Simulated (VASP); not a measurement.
# Quasiparticle energies of AlN in VASP, part 2 of 4

Wanted: how far GW moves the Kohn-Sham levels of AlN. The cell is of the zinc-blende type, one of the forms listed for this formula. The start is a computed cell from the Materials Project.

VASP 6.6.1, plane waves and PAW; the level of theory is named at each step.

So far, quasiparticle gap on the mesh (eV): step 3 (G0W0, bands in the sums 24) 4.38.

### 5. G0W0, bands in the sums 32

This step: G0W0 on PBE; plane waves and PAW (Al_GW, N_GW) (VASP 6.6.1).

The sums now run over 32 bands at the same response cutoff.

Input file INCAR:

```
SYSTEM = AlN
PREC = Accurate
ENCUT = 450
ISMEAR = 0
SIGMA = 0.01
LREAL = .FALSE.
GGA = PE
NBANDS = 32
ALGO = EVGW0
NELMGW = 1
ENCUTGW = 200
NOMEGA = 64
PRECFOCK = Fast
NBANDSGW = 16
LWAVE = .FALSE.
LCHARG = .FALSE.
```

Input file POSCAR:

```
AlN
1.0
    0.0000000000      2.1839935596      2.1839935596
    2.1839935596      0.0000000000      2.1839935596
    2.1839935596      2.1839935596      0.0000000000
Al N
1 1
Direct
    0.0000000000      0.0000000000      0.0000000000
    0.2500000000      0.2500000000      0.2500000000
```

Input file KPOINTS:

```
Automatic mesh
0
Gamma
4 4 4
0 0 0
```

PAW data sets: Al_GW and N_GW (PBE family, release 64).

Command:

```bash
mpirun -np 8 vasp_std
```

Output:

```text
[banner, memory and clock lines left out]
running    8 mpi-ranks, on    1 nodes
[...]
[... a notice as in an earlier step ...]

 [... a notice as in an earlier step ...]

 LDA part: xc-table for (Slater+PW92), standard interpolation
 found WAVECAR, reading the header
 POSCAR, INCAR and KPOINTS ok, starting setup
[...]
reading WAVECAR
 the WAVECAR file was read successfully
 initial charge from wavefunction
 available memory per node:     87.68 GB, setting MAXMEM to     89787

 The Fermi energy was updated, please check that it is located mid-gap
 values below the HOMO (VB) or above the LUMO (CB) will cause erroneous energies
 E-fermi :   6.6261

 calculate exact exchange contribution
 the WAVEDER file was read successfully
energies w=
    0.000    0.000    0.693    0.000    1.384    0.000    2.072    0.000
    2.756    0.000    3.433    0.000    4.104    0.000    4.767    0.000
    5.422    0.000    6.068    0.000    6.705    0.000    7.333    0.000
[...]
total number of BLAS operations         17.74 Gflops
NQ=   4    0.2500    0.2500    0.0000,
|.........|.........|.........|.........|.........|.........|.........|.........
[... 15 lines left out ...]
|.........|.........|.........|.........|.........|.........|.........|.........
 performed        390000 updates of chi_q(r,r)
 total number of BLAS operations         57.51 Gflops
 resolving degeneracies of screened two electron integrals

 calculate QP shifts <psi_nk| G(iteration)W_0 |psi_nk>: iteration 1
 entering main loop
```

The job ended after 7.8 s (8 MPI ranks of AMD EPYC 7R43, shared host; peak memory 0.89 GiB).

OUTCAR, selected parts (step 5):

```text
 QP shifts <psi_nk| G(iteration)W_0 |psi_nk>: iteration 1
 for sc-GW calculations column KS-energies equals QP-energies in previous step
 and V_xc(KS)=  KS-energies - (<T + V_ion + V_H > + <T+V_H+V_ion>^1  + <V_x>^1)
 k-point   1 :       0.0000    0.0000    0.0000
  band No.  KS-energies  QP-energies   sigma(KS)   V_xc(KS)     V^pw_x(r,r')   Z            occupation Imag(sigma)
      1     -10.0154     -11.2219     -16.5053     -14.7867     -24.7606       0.7021       2.0000       1.3288
      2       4.9809       4.4553     -17.4329     -16.7580     -20.9026       0.7787       2.0000       0.0805
      3       4.9809       4.4553     -17.4329     -16.7580     -20.9026       0.7787       2.0000       0.0805
      4       4.9809       4.4553     -17.4329     -16.7580     -20.9026       0.7787       2.0000       0.0805
      5       9.1564      10.1355     -11.2810     -12.5015      -7.6621       0.8023       0.0000      -0.0686
      6      17.5052      18.7266      -8.7426     -10.2705      -4.0131       0.7994       0.0000      -0.1223
      7      17.5052      18.7266      -8.7426     -10.2705      -4.0131       0.7994       0.0000      -0.1223
      8      17.5052      18.7266      -8.7426     -10.2705      -4.0131       0.7994       0.0000      -0.1223
    ...

[... 1 part as in an earlier step ...]

[... 2 further parts left out ...]
[key lines of the parts left out:]
E-fermi :   6.6261
```

The gap is now 4.435 eV, +55 meV against the GW run before.

### 6. Empty bands

This step: PBE; plane waves and PAW (Al_GW, N_GW) (VASP 6.6.1).

The empty bands are made again, for the run that follows.

Input file INCAR:

```
SYSTEM = AlN
PREC = Accurate
ENCUT = 450
ISMEAR = 0
SIGMA = 0.01
LREAL = .FALSE.
GGA = PE
NBANDS = 48
ALGO = Exact
NELM = 1
LWAVE = .TRUE.
LCHARG = .FALSE.
LOPTICS = .TRUE.
NEDOS = 1000
CSHIFT = 0.1
```

POSCAR is that of step 5.

KPOINTS is that of step 5.

Command:

```bash
mpirun -np 8 vasp_std
```

Output:

```text
[banner, memory and clock lines left out]
running    8 mpi-ranks, on    1 nodes
[...]
[... a notice as in an earlier step ...]

 LDA part: xc-table for (Slater+PW92), standard interpolation
 found WAVECAR, reading the header
  number of bands has changed, file:    10 present:    48
  trying to continue reading WAVECAR, but it might fail
 POSCAR, INCAR and KPOINTS ok, starting setup
[...]
reading WAVECAR
 random initialization beyond band           10
 the WAVECAR file was read successfully
 initial charge from wavefunction
 entering main loop
       N       E                     dE             d eps       ncg     rms          rms(c)
[... 1 cycle as in an earlier step ...]
   1 F= -.14825187E+02 E0= -.14825187E+02  d E =-.145398E-59
 writing wavefunctions
 optical routines
 imaginary and real dielectric function
 recalculating local potential from charge density
 direction            1
 direction            2
 direction            3
```

Elapsed: 2.2 s, on 8 MPI ranks; peak memory 0.63 GiB; 13 s of CPU time.

Parts of OUTCAR (step 6):

```text
 POSITION                                       TOTAL-FORCE (eV/Angst)
 -----------------------------------------------------------------------------------
      0.00000      0.00000      0.00000        -0.000000     -0.000000     -0.000000
      1.09200      1.09200      1.09200         0.000000      0.000000      0.000000
 -----------------------------------------------------------------------------------
    total drift:                               -0.000000     -0.000000     -0.000000

[... 4 parts as in an earlier step ...]

[... 2 further parts left out ...]
[key lines of the parts left out:]
E-fermi :   5.0947
```

WAVECAR now holds 48 bands for 8 electrons.

### 7. G0W0, bands in the sums 48

This step: G0W0 on PBE; plane waves and PAW (Al_GW, N_GW) (VASP 6.6.1).

The sums now run over 48 bands at the same response cutoff.

Input file INCAR:

```
SYSTEM = AlN
PREC = Accurate
ENCUT = 450
ISMEAR = 0
SIGMA = 0.01
LREAL = .FALSE.
GGA = PE
NBANDS = 48
ALGO = EVGW0
NELMGW = 1
ENCUTGW = 200
NOMEGA = 64
PRECFOCK = Fast
NBANDSGW = 16
LWAVE = .FALSE.
LCHARG = .FALSE.
```

POSCAR is that of step 6.

KPOINTS is that of step 6.

Command:

```bash
mpirun -np 8 vasp_std
```

Output:

```text
[banner, memory and clock lines left out]
running    8 mpi-ranks, on    1 nodes
[...]
[... a notice as in an earlier step ...]

 [... a notice as in an earlier step ...]

 LDA part: xc-table for (Slater+PW92), standard interpolation
 found WAVECAR, reading the header
 POSCAR, INCAR and KPOINTS ok, starting setup
[...]
reading WAVECAR
 the WAVECAR file was read successfully
 initial charge from wavefunction
 available memory per node:     88.54 GB, setting MAXMEM to     90660

 The Fermi energy was updated, please check that it is located mid-gap
 values below the HOMO (VB) or above the LUMO (CB) will cause erroneous energies
 E-fermi :   6.6261

 calculate exact exchange contribution
 the WAVEDER file was read successfully
energies w=
    0.000    0.000    0.692    0.000    1.383    0.000    2.071    0.000
    2.754    0.000    3.431    0.000    4.101    0.000    4.764    0.000
    5.418    0.000    6.064    0.000    6.701    0.000    7.328    0.000
[...]
total number of BLAS operations         27.07 Gflops
NQ=   4    0.2500    0.2500    0.0000,
|.........|.........|.........|.........|.........|.........|.........|.........
[... 10 lines left out ...]
NQ=   7    0.5000    0.5000    0.0000,
|.........|.........|.........|.........|.........|.........|.........|.........
 performed        519000 updates of chi_q(r,r)
 total number of BLAS operations         75.06 Gflops
NQ=   8   -0.2500    0.5000    0.2500,
|.........|.........|.........|.........|.........|.........|.........|.........
 performed        593000 updates of chi_q(r,r)
 total number of BLAS operations         87.46 Gflops
 resolving degeneracies of screened two electron integrals

 calculate QP shifts <psi_nk| G(iteration)W_0 |psi_nk>: iteration 1
 entering main loop
```

The job ended after 11 s (8 MPI ranks; peak memory 0.93 GiB; 84 s of CPU time).

OUTCAR, selected parts (step 7):

```text
 QP shifts <psi_nk| G(iteration)W_0 |psi_nk>: iteration 1
 for sc-GW calculations column KS-energies equals QP-energies in previous step
 and V_xc(KS)=  KS-energies - (<T + V_ion + V_H > + <T+V_H+V_ion>^1  + <V_x>^1)
 k-point   1 :       0.0000    0.0000    0.0000
  band No.  KS-energies  QP-energies   sigma(KS)   V_xc(KS)     V^pw_x(r,r')   Z            occupation Imag(sigma)
      1     -10.0154     -11.3455     -16.6831     -14.7867     -24.7606       0.7014       2.0000       1.2812
      2       4.9809       4.2813     -17.6610     -16.7580     -20.9026       0.7748       2.0000       0.0716
      3       4.9809       4.2813     -17.6610     -16.7580     -20.9026       0.7748       2.0000       0.0716
      4       4.9809       4.2813     -17.6610     -16.7580     -20.9026       0.7748       2.0000       0.0716
      5       9.1564      10.0012     -11.4478     -12.5015      -7.6621       0.8018       0.0000      -0.0734
      6      17.5052      18.5721      -8.9339     -10.2705      -4.0130       0.7982       0.0000      -0.1226
      7      17.5052      18.5721      -8.9339     -10.2705      -4.0130       0.7982       0.0000      -0.1226
      8      17.5052      18.5721      -8.9339     -10.2705      -4.0130       0.7982       0.0000      -0.1226
    ...

[... 1 part as in an earlier step ...]

[... 2 further parts left out ...]
[key lines of the parts left out:]
E-fermi :   6.6261
```

The gap is now 4.506 eV, +71 meV against the GW run before.

### 8. Empty bands

This step: PBE; plane waves and PAW (Al_GW, N_GW) (VASP 6.6.1).

The empty bands are made again, for the run that follows.

Input file INCAR:

```
SYSTEM = AlN
PREC = Accurate
ENCUT = 450
ISMEAR = 0
SIGMA = 0.01
LREAL = .FALSE.
GGA = PE
NBANDS = 56
ALGO = Exact
NELM = 1
LWAVE = .TRUE.
LCHARG = .FALSE.
LOPTICS = .TRUE.
NEDOS = 1000
CSHIFT = 0.1
```

POSCAR is that of step 7.

KPOINTS is that of step 7.

Command:

```bash
mpirun -np 8 vasp_std
```

Output:

```text
[banner, memory and clock lines left out]
running    8 mpi-ranks, on    1 nodes
[...]
[... a notice as in an earlier step ...]

 LDA part: xc-table for (Slater+PW92), standard interpolation
 found WAVECAR, reading the header
  number of bands has changed, file:    10 present:    56
  trying to continue reading WAVECAR, but it might fail
 POSCAR, INCAR and KPOINTS ok, starting setup
[...]
reading WAVECAR
 random initialization beyond band           10
 the WAVECAR file was read successfully
 initial charge from wavefunction
 entering main loop
       N       E                     dE             d eps       ncg     rms          rms(c)
DIA:   1    -0.148251867535E+02   -0.14825E+02    0.00000E+00     0   0.000E+00
   1 F= -.14825187E+02 E0= -.14825187E+02  d E =-.923254E-17
 writing wavefunctions
 optical routines
 imaginary and real dielectric function
 recalculating local potential from charge density
 direction            1
 direction            2
 direction            3
```

The job ended after 1.8 s (8 MPI ranks; peak memory 0.63 GiB; 9.2 s of CPU time).

Parts of OUTCAR (step 8):

```text
 POSITION                                       TOTAL-FORCE (eV/Angst)
 -----------------------------------------------------------------------------------
      0.00000      0.00000      0.00000        -0.000000      0.000000     -0.000000
      1.09200      1.09200      1.09200         0.000000     -0.000000      0.000000
 -----------------------------------------------------------------------------------
    total drift:                               -0.000000     -0.000000     -0.000000

  FREE ENERGIE OF THE ION-ELECTRON SYSTEM (eV)
  ---------------------------------------------------
  free  energy   TOTEN  =       -14.8251867535 eV

  energy  without entropy=      -14.8251867535  energy(sigma->0) =      -14.82518675

[... 2 parts as in an earlier step ...]

[... 2 further parts left out ...]
[key lines of the parts left out:]
E-fermi :   5.0365
```

WAVECAR now holds 56 bands for 8 electrons.

### 9. G0W0, bands in the sums 56

This step: G0W0 on PBE; plane waves and PAW (Al_GW, N_GW) (VASP 6.6.1).

The sums now run over 56 bands at the same response cutoff.

Input file INCAR:

```
SYSTEM = AlN
PREC = Accurate
ENCUT = 450
ISMEAR = 0
SIGMA = 0.01
LREAL = .FALSE.
GGA = PE
NBANDS = 56
ALGO = EVGW0
NELMGW = 1
ENCUTGW = 200
NOMEGA = 64
PRECFOCK = Fast
NBANDSGW = 16
LWAVE = .FALSE.
LCHARG = .FALSE.
```

POSCAR is that of step 8.

KPOINTS is that of step 8.

Command:

```bash
mpirun -np 8 vasp_std
```

Output:

```text
[banner, memory and clock lines left out]
running    8 mpi-ranks, on    1 nodes
[...]
[... a notice as in an earlier step ...]

 [... a notice as in an earlier step ...]

 LDA part: xc-table for (Slater+PW92), standard interpolation
 found WAVECAR, reading the header
 POSCAR, INCAR and KPOINTS ok, starting setup
[...]
reading WAVECAR
 the WAVECAR file was read successfully
 initial charge from wavefunction
 available memory per node:     88.06 GB, setting MAXMEM to     90168

 The Fermi energy was updated, please check that it is located mid-gap
 values below the HOMO (VB) or above the LUMO (CB) will cause erroneous energies
 E-fermi :   6.6261

 calculate exact exchange contribution
 the WAVEDER file was read successfully
energies w=
    0.000    0.000    0.693    0.000    1.385    0.000    2.074    0.000
    2.758    0.000    3.436    0.000    4.108    0.000    4.772    0.000
    5.427    0.000    6.074    0.000    6.711    0.000    7.340    0.000
[...]
total number of BLAS operations         31.74 Gflops
NQ=   4    0.2500    0.2500    0.0000,
|.........|.........|.........|.........|.........|.........|.........|.........
 performed        298000 updates of chi_q(r,r)
 total number of BLAS operations         44.63 Gflops
NQ=   5    0.5000    0.2500    0.0000,
|.........|.........|.........|.........|.........|.........|.........|.........
 performed        428000 updates of chi_q(r,r)
 total number of BLAS operations         62.83 Gflops
NQ=   6   -0.2500    0.2500    0.0000,
|.........|.........|.........|.........|.........|.........|.........|.........
 performed        544000 updates of chi_q(r,r)
 total number of BLAS operations         79.53 Gflops
NQ=   7    0.5000    0.5000    0.0000,
|.........|.........|.........|.........|.........|.........|.........|.........
 performed        610000 updates of chi_q(r,r)
 total number of BLAS operations         87.92 Gflops
NQ=   8   -0.2500    0.5000    0.2500,
|.........|.........|.........|.........|.........|.........|.........|.........
 performed        697000 updates of chi_q(r,r)
 total number of BLAS operations        102.44 Gflops
 resolving degeneracies of screened two electron integrals

 calculate QP shifts <psi_nk| G(iteration)W_0 |psi_nk>: iteration 1
 entering main loop
```

Run time: 7.2 s. Hardware: 8 MPI ranks; peak memory 0.93 GiB.

Parts of OUTCAR (step 9):

```text
 QP shifts <psi_nk| G(iteration)W_0 |psi_nk>: iteration 1
 for sc-GW calculations column KS-energies equals QP-energies in previous step
 and V_xc(KS)=  KS-energies - (<T + V_ion + V_H > + <T+V_H+V_ion>^1  + <V_x>^1)
 k-point   1 :       0.0000    0.0000    0.0000
  band No.  KS-energies  QP-energies   sigma(KS)   V_xc(KS)     V^pw_x(r,r')   Z            occupation Imag(sigma)
      1     -10.0154     -11.3900     -16.7456     -14.7867     -24.7606       0.7017       2.0000       1.2700
      2       4.9809       4.2190     -17.7421     -16.7580     -20.9026       0.7742       2.0000       0.0727
      3       4.9809       4.2190     -17.7421     -16.7580     -20.9026       0.7742       2.0000       0.0727
      4       4.9809       4.2190     -17.7421     -16.7580     -20.9026       0.7742       2.0000       0.0727
      5       9.1564       9.9543     -11.5058     -12.5015      -7.6621       0.8013       0.0000      -0.0743
      6      17.5052      18.5279      -8.9880     -10.2705      -4.0130       0.7974       0.0000      -0.1233
      7      17.5052      18.5279      -8.9880     -10.2705      -4.0130       0.7974       0.0000      -0.1233
      8      17.5052      18.5279      -8.9880     -10.2705      -4.0130       0.7974       0.0000      -0.1233
    ...

[... 1 part as in an earlier step ...]

[... 2 further parts left out ...]
[key lines of the parts left out:]
E-fermi :   6.6261
```

The gap is now 4.539 eV, +33 meV against the GW run before.

### 10. Empty bands

This step: PBE; plane waves and PAW (Al_GW, N_GW) (VASP 6.6.1).

The empty bands are made again, for the run that follows.

Input file INCAR:

```
SYSTEM = AlN
PREC = Accurate
ENCUT = 450
ISMEAR = 0
SIGMA = 0.01
LREAL = .FALSE.
GGA = PE
NBANDS = 72
ALGO = Exact
NELM = 1
LWAVE = .TRUE.
LCHARG = .FALSE.
LOPTICS = .TRUE.
NEDOS = 1000
CSHIFT = 0.1
```

POSCAR is that of step 9.

KPOINTS is that of step 9.

Command:

```bash
mpirun -np 8 vasp_std
```

Output:

```text
[banner, memory and clock lines left out]
running    8 mpi-ranks, on    1 nodes
[...]
[... a notice as in an earlier step ...]

 LDA part: xc-table for (Slater+PW92), standard interpolation
 found WAVECAR, reading the header
  number of bands has changed, file:    10 present:    72
  trying to continue reading WAVECAR, but it might fail
 POSCAR, INCAR and KPOINTS ok, starting setup
[...]
reading WAVECAR
 random initialization beyond band           10
 the WAVECAR file was read successfully
 initial charge from wavefunction
 entering main loop
       N       E                     dE             d eps       ncg     rms          rms(c)
[... 1 cycle as in an earlier step ...]
   1 F= -.14825187E+02 E0= -.14825187E+02  d E =-.231885E-77
 writing wavefunctions
 optical routines
 imaginary and real dielectric function
 recalculating local potential from charge density
 direction            1
 direction            2
 direction            3
```

The job ended after 1.8 s (8 MPI ranks; peak memory 0.61 GiB; 9 s of CPU time).

From OUTCAR (step 10):

```text
  Total        0.3178358      0.3178358      0.3178358      0.0000000     -0.0000000      0.0000000
  in kB       24.4415858     24.4415858     24.4415858      0.0000000     -0.0000000      0.0000000
  external PRESSURE =      24.4415858 kB  Pullay stress =       0.0000000 kB

 POSITION                                       TOTAL-FORCE (eV/Angst)
 -----------------------------------------------------------------------------------
      0.00000      0.00000      0.00000         0.000000      0.000000     -0.000000
      1.09200      1.09200      1.09200        -0.000000     -0.000000      0.000000
 -----------------------------------------------------------------------------------
    total drift:                               -0.000000     -0.000000     -0.000000

[... 3 parts as in an earlier step ...]

[... 2 further parts left out ...]
[key lines of the parts left out:]
E-fermi :   5.1115
```

WAVECAR now holds 72 bands for 8 electrons.

### Correction: the frequency grid was too coarse

The frequency grid of the run of step 5 drew no warning, which doesn't mean that it is fine enough. NOMEGA = 64 has to cover frequencies up to 265 eV, and near 10 eV its points are 0.59 eV apart. A coarse grid also brings a wide broadening, because the default CSHIFT goes as OMEGAMAX/NOMEGA, and that shifts the quasiparticle levels.

The rerun takes more frequencies, sets the end of the grid's dense part (OMEGAMAX), and fixes CSHIFT so that grid and broadening can be tested one at a time. After a fresh ground state and empty bands, the GW step runs with these changes:

```diff
-NOMEGA = 64
+NOMEGA = 384
+MAXMEM = 1400
+OMEGAMAX = 30
+CSHIFT = 0.2
```

MAXMEM only caps each rank's memory. Started by `mpirun -np 4 vasp_std`, it gives these band edges in OUTCAR:

```text
 k-point   1 :       0.0000    0.0000    0.0000
  band No.  KS-energies  QP-energies   sigma(KS)   V_xc(KS)     V^pw_x(r,r')   Z            occupation Imag(sigma)
    ...
      4       4.9809       4.4860     -17.3983     -16.7580     -20.9026       0.7729       2.0000       0.0402
    ...
 k-point   7 :       0.5000    0.5000    0.0000
  band No.  KS-energies  QP-energies   sigma(KS)   V_xc(KS)     V^pw_x(r,r')   Z            occupation Imag(sigma)
    ...
      5       8.2713       8.8852      -8.5119      -9.2578      -4.8173       0.8230       0.0000      -0.0324
```

One finer run alone wouldn't show convergence, so it is part of a series:

| run | NOMEGA | OMEGAMAX (eV) | CSHIFT (eV) | spacing near 10 eV (eV) | gap (eV) | wall time |
| --- | --- | --- | --- | --- | --- | --- |
| first run | 64 | default | default | 0.59 | 4.435 | 7.8 s |
| the same again | 64 | default | default | 0.59 | 4.435 | 8.3 s |
| test | 192 | 30 | 0.4 | 0.30 | 4.411 | 12 s |
| test | 192 | 30 | 0.2 | 0.30 | 4.407 | 12 s |
| rerun | 384 | 30 | 0.2 | 0.15 | 4.399 | 22 s |

Doubling the grid from 192 to 384 points moves the gap by 8 meV. Halving the broadening from 0.4 to 0.2 eV moves it by 3 meV. So the frequency integration is now good to about 0.02 eV. Differences are taken before rounding. The first run was on 8 MPI ranks of AMD EPYC 7R43 (Zen 3), shared host. The new runs used another build of VASP 6.6.1, on 4 MPI ranks of AMD EPYC (Zen 3) in a virtual machine, shared host.

Each of these GW runs was repeated in this way:

| run | first gap (eV) | rerun (eV) | change (eV) | direct gap (eV) | NOMEGA | last doubling (eV) | wall time, on various hosts |
| --- | --- | --- | --- | --- | --- | --- | --- |
| G0W0 on PBE, 24 bands | 4.380 | 4.366 | -0.014 | 5.632 → 5.620 | 64 → 384 | -0.002 | 5.8 s (8 ranks) → 18 s (4 ranks) |
| G0W0 on PBE, 32 bands (step 5) | 4.435 | 4.399 | -0.036 | 5.680 → 5.646 | 64 → 384 | -0.008 | 7.8 s (8 ranks) → 22 s (4 ranks) |
| G0W0 on PBE, 48 bands (step 7) | 4.506 | 4.486 | -0.020 | 5.720 → 5.704 | 64 → 384 | -0.007 | 11 s (8 ranks) → 32 s (4 ranks) |
| G0W0 on PBE, 56 bands (step 9) | 4.539 | 4.522 | -0.017 | 5.735 → 5.723 | 64 → 384 | -0.006 | 7.2 s (8 ranks) → 26 s (4 ranks) |

The coarse grids put every gap too high, by 0.01 to 0.04 eV. The reruns' values replace them. Differences between these gaps change by up to 0.022 eV. Anything else that rests on VASP's first quasiparticle levels still carries the first grid's error. The reruns keep the bands, response cutoff and k mesh of the first, so they say nothing about convergence in those.

(Part 2 of 4 ends here.)

[Lines on the potential files, build, host, timing and source positions are cut from VASP's logs without a mark.]

[Logs are printed without paths, hosts, clocks, repeated set-up lines and the standing remarks that a program may print on its own settings, such as how far it seeks lower states.]

[Hosts, paths, dates, database ids (printed as entryN), source tags and the programs' standing remarks are cut or masked in the printed files.]

[Pressures printed for these runs are not shown converged in the cutoff: they can be off by several GPa and have the wrong sign.]
